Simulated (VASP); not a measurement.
# Sb (Fm-3m) in VASP: further runs

The runs below take Sb through relaxation of cell and atoms, single point, with PBE.

Everything below comes from runs of VASP 6.6.1. Logs are shortened: lines on timing, memory, paths and dates and some standing lists are left out, and cuts for length are marked.

## 1. The cell of the first run

The structure is cubic, space group Fm-3m (No. 225). The conventional cell has a = 9.590 Å, b = 9.590 Å, c = 9.590 Å, α = 90.00°, β = 90.00°, γ = 90.00°. Sb (site symmetry 4mm) has 4 Sb at 2.26 Å within 3.0 Å.

## 2. Relaxation of cell and atoms, PBE

INCAR

```
SYSTEM = Sb
  PREC = Accurate
  ENCUT = 600
  EDIFF = 1E-6
  ISMEAR = 0
  SIGMA = 0.1
  LREAL = .FALSE.
  LASPH = .TRUE.
  NELM = 60
  ALGO = Normal
  ISIF = 3
  LWAVE = .FALSE.
  LCHARG = .FALSE.
  GGA = PE
  IBRION = 2
  NSW = 90
  EDIFFG = -0.04
```

KPOINTS

```
regular mesh
0
G
  4 4 4
  0 0 0
```

POSCAR

```
Sb
1.0
    0.0000000000      4.7949414516      4.7949414516
    4.7949414516      0.0000000000      4.7949414516
    4.7949414516      4.7949414516      0.0000000000
Sb
6
Direct
    0.1666700000      0.1666700000      0.8333300000
    0.8333300000      0.8333300000      0.1666700000
    0.1666700000      0.8333300000      0.1666700000
    0.8333300000      0.1666700000      0.8333300000
    0.8333300000      0.1666700000      0.1666700000
    0.1666700000      0.8333300000      0.8333300000
```

Potentials or basis: VASP PAW PBE potentials, release 64 (Sb).

Command:

```bash
$ cat potpaw_PBE.64/Sb/POTCAR > POTCAR
$ mpirun -np 1 vasp_std > vasp.out
```

OUTCAR:

```text
SYSTEM = Sb
   PREC = Accurate
   ENCUT = 600
   EDIFF = 1E-6
   ISMEAR = 0
   LREAL = .FALSE.
   LASPH = .TRUE.
   NELM = 60
   ISIF = 3
   GGA = PE
   IBRION = 2
   NSW = 90
   EDIFFG = -0.04

 ion  position               nearest neighbor table
   1  0.167  0.167  0.833-   3 2.26   4 2.26   5 2.26   6 2.26   2 3.20
   2  0.833  0.833  0.167-   3 2.26   4 2.26   5 2.26   6 2.26   1 3.20
   3  0.167  0.833  0.167-   1 2.26   2 2.26   5 2.26   6 2.26   4 3.20
   4  0.833  0.167  0.833-   1 2.26   2 2.26   5 2.26   6 2.26   3 3.20
   5  0.833  0.167  0.167-   1 2.26   2 2.26   3 2.26   4 2.26   6 3.20
   6  0.167  0.833  0.833-   1 2.26   2 2.26   3 2.26   4 2.26   5 3.20

  LATTYP: Found a face centered cubic cell.
 ALAT       =     9.5898829032

  Lattice vectors:

 A1 = (   0.0000000000,   4.7949414516,   4.7949414516)
 A2 = (   4.7949414516,   0.0000000000,   4.7949414516)
 A3 = (   4.7949414516,   4.7949414516,   0.0000000000)

Analysis of symmetry for initial positions (statically):
=====================================================================
 Subroutine PRICEL returns:
 Original cell was already a primitive cell.

 Routine SETGRP: Setting up the symmetry group for a
 face centered cubic supercell.

 Subroutine GETGRP returns: Found 48 space group operations
 (whereof 48 operations were pure point group operations)
 out of a pool of 48 trial point group operations.

The static configuration has the point symmetry O_h .

Analysis of symmetry for dynamics (positions and initial velocities):
=====================================================================
 Subroutine PRICEL returns:
 Original cell was already a primitive cell.

 Routine SETGRP: Setting up the symmetry group for a
 face centered cubic supercell.

 Subroutine GETGRP returns: Found 48 space group operations
 (whereof 48 operations were pure point group operations)
 out of a pool of 48 trial point group operations.

The dynamic configuration has the point symmetry O_h .

 Subroutine INISYM returns: Found 48 space group operations
 (whereof 48 operations are pure point group operations),
 and found     1 'primitive' translations

----------------------------------------------------------------------------------------

                                     Primitive cell

  volume of cell :     220.4854

  direct lattice vectors                    reciprocal lattice vectors
     0.000000000  4.794941452  4.794941452    -0.104276560  0.104276560  0.104276560
     4.794941452  0.000000000  4.794941452     0.104276560 -0.104276560  0.104276560
     4.794941452  4.794941452  0.000000000     0.104276560  0.104276560 -0.104276560

  length of vectors
     6.781071232  6.781071232  6.781071232     0.180612300  0.180612300  0.180612300

  position of ions in fractional coordinates (direct lattice)
     0.166670000  0.166670000  0.833330000
     0.833330000  0.833330000  0.166670000
     0.166670000  0.833330000  0.166670000
     0.833330000  0.166670000  0.833330000
     0.833330000  0.166670000  0.166670000
     0.166670000  0.833330000  0.833330000

  ion indices of the primitive-cell ions
   primitive index   ion index
                 1           1
                 2           2
                 3           3
                 4           4
                 5           5
                 6           6

----------------------------------------------------------------------------------------

 KPOINTS: regular mesh

Automatic generation of k-mesh.
 Grid dimensions read from file:
 generate k-points for:    4    4    4

 Generating k-lattice:

  Cartesian coordinates                     Fractional coordinates (reciprocal lattice)
    -0.026069140  0.026069140  0.026069140     0.250000000  0.000000000  0.000000000
     0.026069140 -0.026069140  0.026069140     0.000000000  0.250000000  0.000000000
     0.026069140  0.026069140 -0.026069140     0.000000000  0.000000000  0.250000000

  Length of vectors
     0.045153075  0.045153075  0.045153075

  Shift w.r.t. Gamma in fractional coordinates (k-lattice)
     0.000000000  0.000000000  0.000000000

 Subroutine IBZKPT returns following result:
 ===========================================

 Found      8 irreducible k-points:

 Following reciprocal coordinates:
            Coordinates               Weight
  0.000000  0.000000  0.000000      1.000000
  0.250000  0.000000  0.000000      8.000000
  0.500000  0.000000  0.000000      4.000000
  0.250000  0.250000  0.000000      6.000000
  0.500000  0.250000  0.000000     24.000000
 -0.250000  0.250000  0.000000     12.000000
  0.500000  0.500000  0.000000      3.000000
 -0.250000  0.500000  0.250000      6.000000
   k-points           NKPTS =      8   k-points in BZ     NKDIM =      8   number of bands    NBANDS=     19
   number of dos      NEDOS =    301   number of ions     NIONS =      6
   total plane-waves  NPLWV = 157464
   dimension x,y,z NGX =    54 NGY =   54 NGZ =   54
   dimension x,y,z NGXF=   108 NGYF=  108 NGZF=  108
   ions per type =               6
   NGX,Y,Z   is equivalent  to a cutoff of  13.24, 13.24, 13.24 a.u.
   NGXF,Y,Z  is equivalent  to a cutoff of  26.48, 26.48, 26.48 a.u.
 SYSTEM =  Sb
   PREC   = accura    normal or accurate (medium, high low for compatibility)
   ISTART =      0    job   : 0-new  1-cont  2-samecut
   ICHARG =      2    charge: 1-file 2-atom 10-const
   ISPIN  =      1    spin polarized calculation?
   LNONCOLLINEAR =      F non collinear calculations
   LSORBIT =      F    spin-orbit coupling
   LASPH  =      T    aspherical Exc in radial PAW
   ENCUT  =  600.0 eV  44.10 Ry    6.64 a.u.  13.54 13.54 13.54*2*pi/ulx,y,z
   NELM   =     60;   NELMIN=  2; NELMDL= -5     # of ELM steps
   EDIFF  = 0.1E-05   stopping-criterion for ELM
   LREAL  =      F    real-space projection
   EDIFFG = -.4E-01   stopping-criterion for IOM
   NSW    =     90    number of steps for IOM
   IBRION =      2    ionic relax: 0-MD 1-quasi-New 2-CG
   NFREE  =      1    steps in history (QN), initial steepest desc. (CG)
   ISIF   =      3    stress and relaxation
   ISYM   =      2    0-nonsym 1-usesym 2-fastsym
   POTIM  = 0.5000    time-step for ionic-motion
   TEBEG  =    0.0;   TEEND  =   0.0 temperature during run
   PSTRESS=    0.0 pullay stress
   NELECT =      30.0000    total number of electrons
   NUPDOWN=      -1.0000    fix difference up-down
   EMIN   =  10.00;   EMAX   =-10.00  energy-range for DOS
   EFERMI =   0.00;   METHOD = LEGACY
   ISMEAR =     0;   SIGMA  =   0.10  broadening in eV -4-tet -1-fermi 0-gaus
   EFERMI_NEDOS =   21; number of points for ismear=-14 and -15
   IALGO  =     38    algorithm
   IMIX   =      4    mixing-type and parameters
     AMIX     =   0.40;   BMIX     =  1.00
     AMIX_MAG =   1.60;   BMIX_MAG =  1.00
  volume/ion in A,a.u.               =      36.75       247.98
  Fermi-wavevector in a.u.,A,eV,Ry     =   0.842019  1.591185  9.646478  0.708996
  Thomas-Fermi vector in A             =   1.956658
   LORBIT       =      0    0 simple, 1 ext, 2 COOP (PROOUT), +10 PAW based schemes
   GGA     = PE    functional components
   LHFCALC =     F    Hartree Fock is set to
   AEXX    =    0.0000 exact exchange contribution
   IVDW    =     0    specifies the selected vdW correction
   LEPSILON=     F    determine dielectric tensor
   LRPA    =     F    only Hartree local field effects (RPA)
 conjugate gradient relaxation of ions
 non-spin polarized calculation
 Gauss-broadening in eV      SIGMA  =   0.10
  energy-cutoff  :      600.00
  volume of cell :      220.49
 maximum number of plane-waves:      7391
   NGX = 27   NGY = 27   NGZ = 27

--------------------------------------- Ionic step        1  -------------------------------------------

 number of electron      30.0000001 magnetization

 Free energy of the ion-electron system (eV)
  ---------------------------------------------------
  ext. energy  EPLUGINS =         0.00000000
  ---------------------------------------------------
  free energy    TOTEN  =        15.64716842 eV

  energy without entropy =       15.67257234  energy(sigma->0) =       15.65987038

------------------------ aborting loop because EDIFF is reached ----------------------------------------

  FORCE on cell =-STRESS in cart. coord.  units (eV):
  Direction    XX          YY          ZZ          XY          YZ          ZX
  --------------------------------------------------------------------------------------
  -------------------------------------------------------------------------------------
  Total      113.8204760    113.8204760    113.8204760      0.0000000      0.0000000     -0.0000000
  in kB      827.0867404    827.0867404    827.0867404      0.0000000      0.0000000     -0.0000000
  external PRESSURE =     827.0867404 kB  Pullay stress =       0.0000000 kB
[... 101 lines left out ...]
  FREE ENERGIE OF THE ION-ELECTRON SYSTEM (eV)
  ---------------------------------------------------
  free  energy   TOTEN  =       -12.4731469887 eV

  energy  without entropy=      -12.3189254857  energy(sigma->0) =      -12.39603624

 E-fermi :  -1.3178     XC(G=0):  -4.6652

 val. band max:       -1.3243103033   @ k =   0.2500   0.2500   0.0000
 cond. band min:      -1.3174926772   @ k =   0.2500   0.2500   0.0000
 fundamental gap:      0.0068176261
 Fermi energy:        -1.3177800363

 k-point     1 :       0.0000    0.0000    0.0000
  band No.  band energies     occupation
      1     -10.3254      2.00000
      2      -9.7088      2.00000
      3      -9.7088      2.00000
      4      -9.7088      2.00000
      5      -9.3880      2.00000
      6      -9.3880      2.00000
[... 153 lines left out ...]
      6      -9.3933      2.00000
[... 11 lines left out ...]
     18      -0.9420      0.00000
     19      -0.9420      0.00000

 E-fermi :   5.1954     XC(G=0):  -8.5974

 val. band max:        5.1645414510   @ k =  -0.2500   0.2500   0.0000
 cond. band min:       5.2726960716   @ k =   0.5000   0.2500   0.0000
 fundamental gap:      0.1081546206
 Fermi energy:         5.1953757773

 k-point     1 :       0.0000    0.0000    0.0000
  band No.  band energies     occupation
      1      -6.9891      2.00000
      2      -3.9291      2.00000
      3      -3.9291      2.00000
      4      -3.9291      2.00000
      5      -2.0634      2.00000
      6      -2.0634      2.00000
[... 153 lines left out ...]
      6      -2.4313      2.00000
[... 11 lines left out ...]
     18       5.7907      0.00000
     19       6.1564      0.00000

[... ionic steps 4 to 27 ...]

--------------------------------------- Ionic step       28  -------------------------------------------

 number of electron      30.0000001 magnetization

------------------------ aborting loop because EDIFF is reached ----------------------------------------
[... 75 lines left out ...]
--------------------------------------- Ionic step       30  -------------------------------------------

 number of electron      30.0000002 magnetization

 Free energy of the ion-electron system (eV)
  ---------------------------------------------------
  ext. energy  EPLUGINS =         0.00000000
  ---------------------------------------------------
  free energy    TOTEN  =       -23.45079978 eV

  energy without entropy =      -23.43172545  energy(sigma->0) =      -23.44126261

 E-fermi :   6.4305     XC(G=0):  -9.2309

 val. band max:        6.3510094435   @ k =   0.5000   0.5000   0.0000
 cond. band min:       6.4781859725   @ k =   0.5000   0.0000   0.0000
 fundamental gap:      0.1271765290
 Fermi energy:         6.4304981999

 k-point     1 :       0.0000    0.0000    0.0000
  band No.  band energies     occupation
      1      -5.9196      2.00000
      2      -2.4866      2.00000
      3      -2.4866      2.00000
      4      -2.4866      2.00000
      5      -0.5090      2.00000
      6      -0.5090      2.00000
[... 198 lines left out ...]
  FREE ENERGIE OF THE ION-ELECTRON SYSTEM (eV)
  ---------------------------------------------------
  free  energy   TOTEN  =       -23.4507997795 eV

  energy  without entropy=      -23.4317254493  energy(sigma->0) =      -23.44126261

 reached required accuracy - stopping structural energy minimisation
```

Run time: 18 min. Hardware: 1 thread of AMD EPYC 7R43 (Zen 3), shared host; peak memory 0.37 GiB.

Results:

```yaml
Free_energy: -23.4508 eV
Relaxed_volume: 32.07 Å³/atom
Relaxed_cell: a = 6.480 Å, b = 6.480 Å, c = 6.480 Å, α = 60.00°, β = 60.00°, γ = 60.00°
Space_group_after_relaxing_to_0.05_Å: Pm-3m (No. 221)
Energy_gained_by_relaxing: 6516.3 meV/atom
Ionic_steps: 30
Pressure_after_relaxing: 0.1 GPa
```

The path:
| step | energy change (eV) | largest force (eV/Å) | pressure (GPa) | volume (Å³) |
| --- | --- | --- | --- | --- |
| 1 | 0.0000 | 36.0945 | 82.71 | 220.49 |
| 2 | -28.2153 | 2.4099 | -1.40 | 1548.82 |
| 3 | -28.1203 | 2.4011 | -1.43 | 1511.33 |
| 4 | -28.0156 | 2.3911 | -1.47 | 1468.80 |
| 5 | -28.4163 | 2.3233 | -3.39 | 659.46 |
| 6 | -31.2650 | 1.3148 | -6.38 | 400.76 |
| 7 | -34.8854 | 0.0007 | -8.03 | 301.71 |
| 8 | -37.1517 | 0.4175 | -7.14 | 258.98 |
| 9 | -38.0461 | 0.2648 | -5.33 | 239.22 |
| 10 | -38.3521 | 0.0934 | -3.94 | 229.72 |
| 11 | -38.4572 | 0.0296 | -3.08 | 225.07 |
| 12 | -38.4954 | 0.1077 | -2.60 | 222.77 |
| 13 | -38.5106 | 0.1518 | -2.34 | 221.63 |
| 14 | -38.5171 | 0.1754 | -2.22 | 221.06 |
| 15 | -38.5201 | 0.1874 | -2.15 | 220.77 |
| 16 | -38.5216 | 0.1934 | -2.12 | 220.63 |
| 17 | -38.5223 | 0.1965 | -2.10 | 220.56 |
| 18 | -38.5226 | 0.1981 | -2.10 | 220.52 |
| 19 | -38.5228 | 0.1988 | -2.09 | 220.50 |
| 20 | -38.6265 | 0.5433 | -0.13 | 208.49 |
| 21 | -38.6306 | 0.6289 | 0.40 | 205.77 |
| 22 | -38.7288 | 0.6251 | 0.54 | 201.13 |
| 23 | -38.9802 | 0.5471 | 2.07 | 187.63 |
| 24 | -37.2912 | 2.1046 | 15.74 | 162.46 |
| 25 | -38.9646 | 0.5597 | 2.51 | 186.18 |
| 26 | -39.0590 | 0.2601 | 1.41 | 188.54 |
| 27 | -39.0952 | 0.0137 | 0.52 | 191.07 |
| 28 | -39.0965 | 0.0169 | 0.39 | 191.56 |
| 29 | -39.0966 | 0.0314 | 0.33 | 191.79 |
| 30 | -39.0980 | 0.0147 | 0.15 | 192.44 |

Final structure:
```yaml
crystal:
  lattice:
    - [0.00000, 4.58233, 4.58233]
    - [4.58233, 0.00000, 4.58233]
    - [4.58233, 4.58233, 0.00000]
  atoms:
    - { symbol: Sb, position: [0.25031, 0.25031, 0.74969] }
    - { symbol: Sb, position: [0.74969, 0.74969, 0.25031] }
    - { symbol: Sb, position: [0.25031, 0.74969, 0.25031] }
    - { symbol: Sb, position: [0.74969, 0.25031, 0.74969] }
    - { symbol: Sb, position: [0.74969, 0.25031, 0.25031] }
    - { symbol: Sb, position: [0.25031, 0.74969, 0.74969] }
```

Levels at points of the mesh, in eV from the Fermi level:
| k point | band 11 | band 12 | band 13 | band 14 | band 15 | band 16 | band 17 | band 18 |
| --- | --- | --- | --- | --- | --- | --- | --- | --- |
| (0.00, 0.00, 0.00) | -3.95 | -3.95 | -3.95 | 1.30 | 1.30 | 1.30 | 1.71 | 1.94 |
| (0.50, 0.00, 0.00) | -2.28 | -2.28 | -1.22 | -1.20 | 0.05 | 0.05 | 0.07 | 0.07 |
| (0.50, 0.50, 0.00) | -1.27 | -0.88 | -0.88 | -0.59 | -0.59 | -0.50 | -0.33 | -0.08 |

Caveat: the bands computed are all filled at some k points, so no gap is given; spin-orbit coupling is left out, which moves the levels of the heavy elements.

(Part 1 of 2 ends here.)

A closer look at the VASP input:

There is a warning in the output of one of the VASP runs behind these results (Sb, PBE, 4×4×4 mesh):

```
Your highest band is occupied at some k-points! Unless you are
performing a calculation for an insulator or semiconductor, without
unoccupied bands, you have included TOO FEW BANDS!! Please increase
the parameter NBANDS in file INCAR to ensure that the highest band
is unoccupied at all k-points. It is always recommended to include
a few unoccupied bands to accelerate the convergence of
molecular-dynamics runs (even for insulators or semiconductors),
since the presence of unoccupied bands improves wavefunction
prediction and helps to suppress 'band-crossings'.
```

With 19 bands the highest one wasn't always empty. A run without an empty band can't tell whether further states should be occupied, and if they should, its results are off.

So the calculation was run again with this line in the INCAR, all else as before:

```
NBANDS = 27
```

The warning no longer appears.

|  | first run | second run |
| --- | --- | --- |
| energy per atom, σ → 0 (eV) | -3.9069 | -3.9120 |
| relaxed volume per atom (Å³) | 32.07 | 32.03 |
| relaxed length of the first cell vector (Å) | 6.480 | 6.478 |

With the change the energy per atom falls by 0.0051 eV. As far as this setting goes, the second run's values are the better ones. But the second run ends far from its input cell, whose plane waves it kept, so it should be relaxed again from there. The other settings and the input cell are as before, and weren't tested.

Both runs used VASP 6.6.1, the later one in a build with local bug fixes that don't change this comparison. The second took 22 min on one core of an Intel Xeon Platinum 8375C, on a shared host.
